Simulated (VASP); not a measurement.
Here is a VASP 6.6.1 calculation.

INCAR

```
SYSTEM = InP
PREC = Accurate ; ENCUT = 520
EDIFF = 1E-8 ; ISMEAR = 0
SIGMA = 0.01 ; LREAL = .FALSE.
LASPH = .TRUE. ; NELM = 60
ALGO = Normal ; ISIF = 2
LWAVE = .FALSE. ; LCHARG = .FALSE.
METAGGA = R2SCAN ; LMIXTAU = .TRUE.
LCALCEPS = .TRUE.
```

The input KPOINTS:

```
regular mesh
0
G
  6 6 6
  0 0 0
```

The input POSCAR:

```
InP
1.0
    0.0000000000      2.9833255112      2.9833255112
    2.9833255112      0.0000000000      2.9833255112
    2.9833255112      2.9833255112      0.0000000000
In P
1 1
Direct
    0.0000000000      0.0000000000      0.0000000000
    0.2500000000      0.2500000000      0.2500000000
```

Potentials or basis: VASP PAW PBE potentials, release 64 (In_d, P).

Run with:

```sh
$ cat potpaw_PBE.64/In_d/POTCAR potpaw_PBE.64/P/POTCAR > POTCAR
$ mpirun -np 1 vasp_std > vasp.out
```

(1) Estimate the electronic dielectric tensor (diagonal).

(2) What does it give for the Born charges (mean of the diagonal)?

(3) Predict the band gap on the k mesh.

## Answers

(1) 9.59.

(2) In +2.62; P -2.62 e.

(3) 0.85 eV.

Caveat: the cell differs from its parent crystal (strain +1.0%); spin-orbit coupling is left out, which moves the levels of the heavy elements.

Cost: the VASP run behind this (2 atoms in its input) took 25 min of wall time on one MPI rank of Intel Xeon 6975P-C (Granite Rapids). The host was shared, so the time is rough.

Checking the settings:

There is a warning in the output of the VASP run above:

```
One or more components of EFIELD_PEAD are too large for comfort. In
all probability, you are too near to the onset of Zener tunneling.
Possible SOLUTIONS:
) Choose a smaller electric field.
) Use a less dense grid of k-points.
```

The finite field is too strong for this gap and k mesh. Near the onset of Zener tunnelling the polarised state is no longer stable, and the response needn't be linear. A weaker field also needs a tight EDIFF, as the signal shrinks with it.

The run was repeated with this line in the INCAR, all else as before:

```
EFIELD_PEAD = 0.002 0.002 0.002
```

The warning no longer appears.

|  | first run | second run |
| --- | --- | --- |
| electronic dielectric constant, mean of the diagonal | 9.59 | 9.41 |
| largest Born charge in size, mean of the diagonal (e) | 2.62 | 2.60 |

With the change the dielectric constant falls by 0.18 (1.9 %). The weaker field's signal is nearer the noise of the electronic convergence, so the difference is a guide to the uncertainty rather than a correction.

Both runs used VASP 6.6.1, the later one in a build with local bug fixes that don't change this comparison. The second took 27 min on one core of an Intel Xeon Platinum 8375C, on a shared host.
